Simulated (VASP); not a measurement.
## MnO (Manganosite): structure and properties in VASP

What structure does MnO (Manganosite) take at this level, and what are its properties? The steps: magnetic order: ferromagnetic, magnetic order: antiferromagnetic, q = (0, 0, 1/2), magnetic order: antiferromagnetic, q = (1/2, 1/2, 0), the orders side by side, full relaxation (LDA + U), second relaxation, single point with fields (LDA + U), band structure (LDA + U), total and projected DOS (LDA + U), zone-centre phonons (LDA + U), optical spectrum (LDA + U) and band structure (LDA + U), changed input. The start is a cell from a database of measured crystal structures.

Main program and level: VASP 6.6.1; LDA, DFT+U (Mn d 5 eV), spin-polarised from a ferromagnetic start (one magnetic atom a cell); plane waves and PAW (Mn_pv, O), in the first sound run; inputs show where later runs differ.

### 1. Starting point

The structure is cubic, space group Fm-3m (No. 225). Conventional cell: a = 4.446 Å, b = 4.446 Å, c = 4.446 Å, α = 90.00°, β = 90.00°, γ = 90.00°. Mn has 6 O at 2.22 Å nearest. O has 6 Mn at 2.22 Å nearest. Farther neighbours and most contacts between anions are not listed.

### 2. Magnetic order: ferromagnetic

The properties of a magnet depend on its order, so a few collinear patterns are compared first on the cell as listed, beginning with all moments parallel. LDA, the lowest rung, knows the local density alone. A Hubbard U penalises fractional filling of the localised shell, which semilocal functionals favour.

Input file INCAR:

```
SYSTEM = MnO
PREC = Accurate
ENCUT = 520
EDIFF = 1E-06
NELM = 100
ISMEAR = 0
SIGMA = 0.05
LREAL = .FALSE.
ALGO = Normal
GGA = CA
NBANDS = 19
ISPIN = 2
MAGMOM = 4 0
LDAU = .TRUE.
LDAUTYPE = 2
LDAUL = 2 -1
LDAUU = 5 0
LDAUJ = 0 0
LDAUPRINT = 1
LASPH = .TRUE.
LMAXMIX = 4
LORBIT = 11
LWAVE = .FALSE.
LCHARG = .FALSE.
KPAR = 4
ISIF = 2
```

Input file POSCAR:

```
MnO
1.0
    0.0000000000      2.2230000000      2.2230000000
    2.2230000000      0.0000000000      2.2230000000
    2.2230000000      2.2230000000      0.0000000000
Mn O
1 1
Direct
    0.0000000000      0.0000000000      0.0000000000
    0.5000000000      0.5000000000      0.5000000000
```

Input file KPOINTS:

```
Automatic mesh
0
Gamma
9 9 9
0 0 0
```

Potentials, in the order of the species: Mn_pv and O (LDA family, release 64).

On the command line:

```bash
$ mpirun -np 4 vasp_std
```

Output:

```text
[banner, memory and clock lines left out]
running    4 mpi-ranks, on    1 nodes
 distrk:  each k-point on    1 cores,    4 groups
 distr:  one band on    1 cores,    1 groups

 POSCAR found type information on POSCAR MnO
 POSCAR found :  2 types and       2 ions
 LDA part: xc-table for (Slater(with rela. corr.)+CA(PZ))
 , standard interpolation
 POSCAR, INCAR and KPOINTS ok, starting setup
 FFT: planning ... GRIDC
 FFT: planning ... GRID_SOFT
 FFT: planning ... GRID
 WAVECAR not read
 entering main loop
       N       E                     dE             d eps       ncg     rms          rms(c)
DAV:   1     0.170680835759E+03    0.17068E+03   -0.10490E+04  2676   0.118E+03
DAV:   2    -0.783624707724E+01   -0.17852E+03   -0.16623E+03  2760   0.337E+02
DAV:   3    -0.162467020148E+02   -0.84105E+01   -0.83408E+01  2952   0.794E+01
DAV:   4    -0.163123220506E+02   -0.65620E-01   -0.65600E-01  2939   0.727E+00
DAV:   5    -0.163129421908E+02   -0.62014E-03   -0.62013E-03  2927   0.706E-01    0.147E+01
DAV:   6    -0.158919336433E+02    0.42101E+00   -0.97380E+00  3527   0.356E+01    0.155E+01
DAV:   7    -0.162860367489E+02   -0.39410E+00   -0.99870E-01  2816   0.132E+01    0.887E+00
DAV:   8    -0.162851822634E+02    0.85449E-03   -0.14030E-01  2963   0.310E+00    0.533E+00
DAV:   9    -0.162900837270E+02   -0.49015E-02   -0.22982E-02  2836   0.177E+00    0.425E-01
DAV:  10    -0.162897300055E+02    0.35372E-03   -0.33333E-03  3171   0.787E-01    0.112E-01
DAV:  11    -0.162897524647E+02   -0.22459E-04   -0.21490E-04  2951   0.147E-01    0.629E-02
DAV:  12    -0.162897946231E+02   -0.42158E-04   -0.21358E-05  2953   0.580E-02    0.211E-02
DAV:  13    -0.162897993531E+02   -0.47300E-05   -0.35099E-06  2612   0.261E-02    0.702E-03
DAV:  14    -0.162897993679E+02   -0.14785E-07   -0.14411E-06  2325   0.141E-02
   1 F= -.16289799E+02 E0= -.16289799E+02  d E =-.446077E-12  mag=     5.0000
```

The job ended after 7 s (4 MPI ranks of Intel Xeon Platinum 8375C at 2.90GHz (Ice Lake), shared host; peak memory 0.52 GiB).

The logs omit lines about the potential files and the build; timing stands in the text.

Parts of OUTCAR (step 2):

```text
ion  position               nearest neighbor table
   1  0.000  0.000  0.000-   2 2.22   2 2.22   2 2.22   2 2.22   2 2.22   2 2.22
   2  0.500  0.500  0.500-   1 2.22   1 2.22   1 2.22   1 2.22   1 2.22   1 2.22

  LATTYP: Found a face centered cubic cell.
 ALAT       =     4.4460000000

 Subroutine GETGRP returns: Found 48 space group operations
 (whereof 48 operations were pure point group operations)

The static configuration has the point symmetry O_h .

 Found     35 irreducible k-points:

   k-points           NKPTS =     35   k-points in BZ     NKDIM =     35   number of bands    NBANDS=     19

   dimension x,y,z NGX =    24 NGY =   24 NGZ =   24
   dimension x,y,z NGXF=    48 NGYF=   48 NGZF=   48

   ENCUT  =  520.0 eV  38.22 Ry    6.18 a.u.   5.85  5.85  5.85*2*pi/ulx,y,z

   NELECT =      19.0000    total number of electrons

 k-points in reciprocal lattice and weights: Automatic mesh
   0.00000000  0.00000000  0.00000000       0.001
   0.11111111  0.00000000  0.00000000       0.011
   0.22222222  0.00000000  0.00000000       0.011
   0.33333333  0.00000000  0.00000000       0.011
   0.44444444  0.00000000  0.00000000       0.011
   0.11111111  0.11111111  0.00000000       0.008
   0.22222222  0.11111111  0.00000000       0.033
   0.33333333  0.11111111  0.00000000       0.033
   0.44444444  0.11111111  0.00000000       0.033
[...]
-0.33333333  0.44444444  0.11111111       0.033
  -0.33333333  0.44444444  0.22222222       0.033

atom =   1  type =  1  l = 2

 onsite density matrix

spin component  1

  0.9413  0.0000 -0.0000  0.0000 -0.0000
  0.0000  0.9413  0.0000  0.0000 -0.0000
 -0.0000  0.0000  0.9789  0.0000 -0.0000
  0.0000  0.0000  0.0000  0.9413  0.0000
 -0.0000 -0.0000 -0.0000  0.0000  0.9789

spin component  2

  0.0195 -0.0000  0.0000 -0.0000 -0.0000
 -0.0000  0.0195 -0.0000 -0.0000  0.0000
  0.0000 -0.0000  0.0729  0.0000  0.0000
 -0.0000 -0.0000  0.0000  0.0195 -0.0000
 -0.0000  0.0000  0.0000 -0.0000  0.0729

 occupancies and eigenvectors

  o =  0.0195  v =  0.0000  0.0000  0.0000  0.0000  0.0000 -0.0041 -1.0000 -0.0000 -0.0011 -0.0000      0.0000  0.0000  0.0000  0.0000  0.0000  0.0000  0.0000  0.0000  0.0000  0.0000
  o =  0.0195  v =  0.0000  0.0000  0.0000  0.0000  0.0000  1.0000 -0.0041 -0.0000  0.0005  0.0000      0.0000  0.0000  0.0000  0.0000  0.0000  0.0000  0.0000  0.0000  0.0000  0.0000
  o =  0.0195  v =  0.0000  0.0000  0.0000  0.0000  0.0000  0.0005  0.0011  0.0000 -1.0000 -0.0000      0.0000  0.0000  0.0000  0.0000  0.0000  0.0000  0.0000  0.0000  0.0000  0.0000
  o =  0.0729  v =  0.0000  0.0000  0.0000  0.0000  0.0000 -0.0000 -0.0000 -0.1572 -0.0000  0.9876      0.0000  0.0000  0.0000  0.0000  0.0000  0.0000  0.0000  0.0000  0.0000  0.0000
  o =  0.0729  v =  0.0000  0.0000  0.0000  0.0000  0.0000  0.0000  0.0000  0.9876  0.0000  0.1572      0.0000  0.0000  0.0000  0.0000  0.0000  0.0000  0.0000  0.0000  0.0000  0.0000
  o =  0.9413  v =  0.0000  0.0230  0.0000  0.9997 -0.0000  0.0000  0.0000  0.0000  0.0000  0.0000      0.0000  0.0000  0.0000  0.0000  0.0000  0.0000  0.0000  0.0000  0.0000  0.0000
  o =  0.9413  v =  0.0000 -0.9997  0.0000  0.0230  0.0000  0.0000  0.0000  0.0000  0.0000  0.0000      0.0000  0.0000  0.0000  0.0000  0.0000  0.0000  0.0000  0.0000  0.0000  0.0000
  o =  0.9413  v =  1.0000  0.0000  0.0000  0.0000  0.0000  0.0000  0.0000  0.0000  0.0000  0.0000      0.0000  0.0000  0.0000  0.0000  0.0000  0.0000  0.0000  0.0000  0.0000  0.0000
  o =  0.9789  v =  0.0000 -0.0000 -0.9982  0.0000 -0.0593  0.0000  0.0000  0.0000  0.0000  0.0000      0.0000  0.0000  0.0000  0.0000  0.0000  0.0000  0.0000  0.0000  0.0000  0.0000
  o =  0.9789  v =  0.0000  0.0000 -0.0593  0.0000  0.9982  0.0000  0.0000  0.0000  0.0000  0.0000      0.0000  0.0000  0.0000  0.0000  0.0000  0.0000  0.0000  0.0000  0.0000  0.0000

 average (electrostatic) potential at core
       1 -67.9541       2 -69.5858

 E-fermi :   6.6425

 spin component 1
 k-point     1 :       0.0000    0.0000    0.0000
  band No.  band energies     occupation
    ...
      8       2.4009      1.00000
      9       2.4009      1.00000
     10       3.8016      1.00000
     11       3.8016      1.00000
     12       3.8016      1.00000
     13       6.9003      0.00000
     14      21.1330      0.00000
     15      22.6173      0.00000
     16      22.6173      0.00000
     17      22.6173      0.00000
    ...

 k-point     2 :       0.1111    0.0000    0.0000
  band No.  band energies     occupation
    ...
      8       2.2585      1.00000
      9       2.2585      1.00000
     10       3.3989      1.00000
     11       4.3671      1.00000
     12       4.3671      1.00000
     13       7.7490      0.00000
     14      19.4682      0.00000
     15      22.3592      0.00000
     16      22.3592      0.00000
     17      23.5858      0.00000
    ...

 k-point     3 :       0.2222    0.0000    0.0000
  band No.  band energies     occupation
    ...
      8       2.4692      1.00000
      9       2.4692      1.00000
     10       3.2997      1.00000
     11       5.2517      1.00000
     12       5.2517      1.00000
     13       9.2033      0.00000
     14      17.3066      0.00000
     15      21.2461      0.00000
     16      21.2461      0.00000
     17      24.1855      0.00000
    ...

 k-point     4 :       0.3333    0.0000    0.0000
  band No.  band energies     occupation
    ...
      8       2.7312      1.00000
      9       2.7312      1.00000
     10       3.5487      1.00000
     11       5.9932      1.00000
     12       5.9932      1.00000
     13      10.3212      0.00000
     14      15.7202      0.00000
     15      19.9017      0.00000
     16      19.9017      0.00000
     17      24.6066      0.00000
    ...

 k-point     5 :       0.4444    0.0000    0.0000
  band No.  band energies     occupation
    ...
      8       2.9095      1.00000
      9       2.9095      1.00000
     10       3.8037      1.00000
     11       6.4169      1.00000
     12       6.4169      1.00000
     13      10.7061      0.00000
     14      15.0964      0.00000
     15      19.0839      0.00000
     16      19.0839      0.00000
     17      25.0406      0.00000
    ...

 k-point     6 :       0.1111    0.1111    0.0000
  band No.  band energies     occupation
    ...
      8       2.0228      1.00000
      9       2.4456      1.00000
     10       3.9495      1.00000
     11       3.9495      1.00000
     12       4.1325      1.00000
     13       8.0960      0.00000
     14      19.5317      0.00000
     15      21.8355      0.00000
     16      21.8355      0.00000
     17      23.2712      0.00000
    ...

  Total       -0.6305600     -0.6305600     -0.6305600     -0.0000000      0.0000000      0.0000000
  in kB      -45.9820835    -45.9820835    -45.9820835     -0.0000000      0.0000000      0.0000000
  external PRESSURE =     -45.9820835 kB  Pullay stress =       0.0000000 kB

  energy-cutoff  :      520.00
  volume of cell :       21.97
      direct lattice vectors                 reciprocal lattice vectors
     0.000000000  2.223000000  2.223000000    -0.224921278  0.224921278  0.224921278
     2.223000000  0.000000000  2.223000000     0.224921278 -0.224921278  0.224921278
     2.223000000  2.223000000  0.000000000     0.224921278  0.224921278 -0.224921278

 POSITION                                       TOTAL-FORCE (eV/Angst)
 -----------------------------------------------------------------------------------
      0.00000      0.00000      0.00000         0.000000      0.000000     -0.000000
      2.22300      2.22300      2.22300        -0.000000     -0.000000      0.000000
 -----------------------------------------------------------------------------------
    total drift:                                0.000000     -0.000000     -0.000000

  FREE ENERGIE OF THE ION-ELECTRON SYSTEM (eV)
  ---------------------------------------------------
  free  energy   TOTEN  =       -16.2897993679 eV

  energy  without entropy=      -16.2897993679  energy(sigma->0) =      -16.28979937

 total charge
# of ion       s       p       d       tot
------------------------------------------
    1        0.216   6.189   4.966  11.371
    2        1.542   3.433   0.000   4.976
--------------------------------------------------
tot          1.758   9.623   4.966  16.346

 magnetization (x)
# of ion       s       p       d       tot
------------------------------------------
    1        0.027   0.021   4.569   4.617
    2        0.021   0.131   0.000   0.152
--------------------------------------------------
tot          0.048   0.152   4.569   4.769

[... 6 further parts left out ...]
```

The gap is read on the k-mesh alone, so it is an upper bound where the band edges lie off the mesh. Direct gaps are counted within one spin. At this level the cell is under a tension of 4.6 GPa, so at these settings it is away from equilibrium.

Numbers from this step:

```yaml
electronic_steps: 14
electrons: 19
bands: 19
irreducible_k_points: 35
symmetry_operations: 48
free_energy_toten: -16.29 eV
fermi_energy: 6.643 eV
pressure: -4.598 GPa
moment_of_the_cell_from_the_last_line_of_the_log: 5 μB
metallic: no
valence_top_at_k: 0.4444, 0, 0
conduction_bottom_at_k: 0, 0, 0
least_direct_gap_on_the_k_mesh_within_one_spin: 3.099 eV
gap_on_the_k_mesh: 0.4834 eV
```

Spin moment in the PAW sphere by atom:

| atom | spin moment in the PAW sphere (μB) |
| --- | --- |
| Mn1 | 4.62 |
| O2 | 0.15 |

The run ends ferromagnetic with a largest moment of 4.62 μB, and the mesh shows a gap of 0.48 eV.

[end of part 1 of 11]

[Lines on the potential files, build, host, timing and source positions are cut from VASP's logs without a mark.]

[Logs are printed without paths, hosts, clocks, repeated set-up lines and the standing remarks that a program may print on its own settings, such as how far it seeks lower states.]

[Hosts, paths, dates, database ids (printed as entryN), source tags and the programs' standing remarks are cut or masked in the printed files.]

[In band tables of VASP the shares of atoms and orbitals are scaled to a sum of 1 inside the atoms' spheres.]
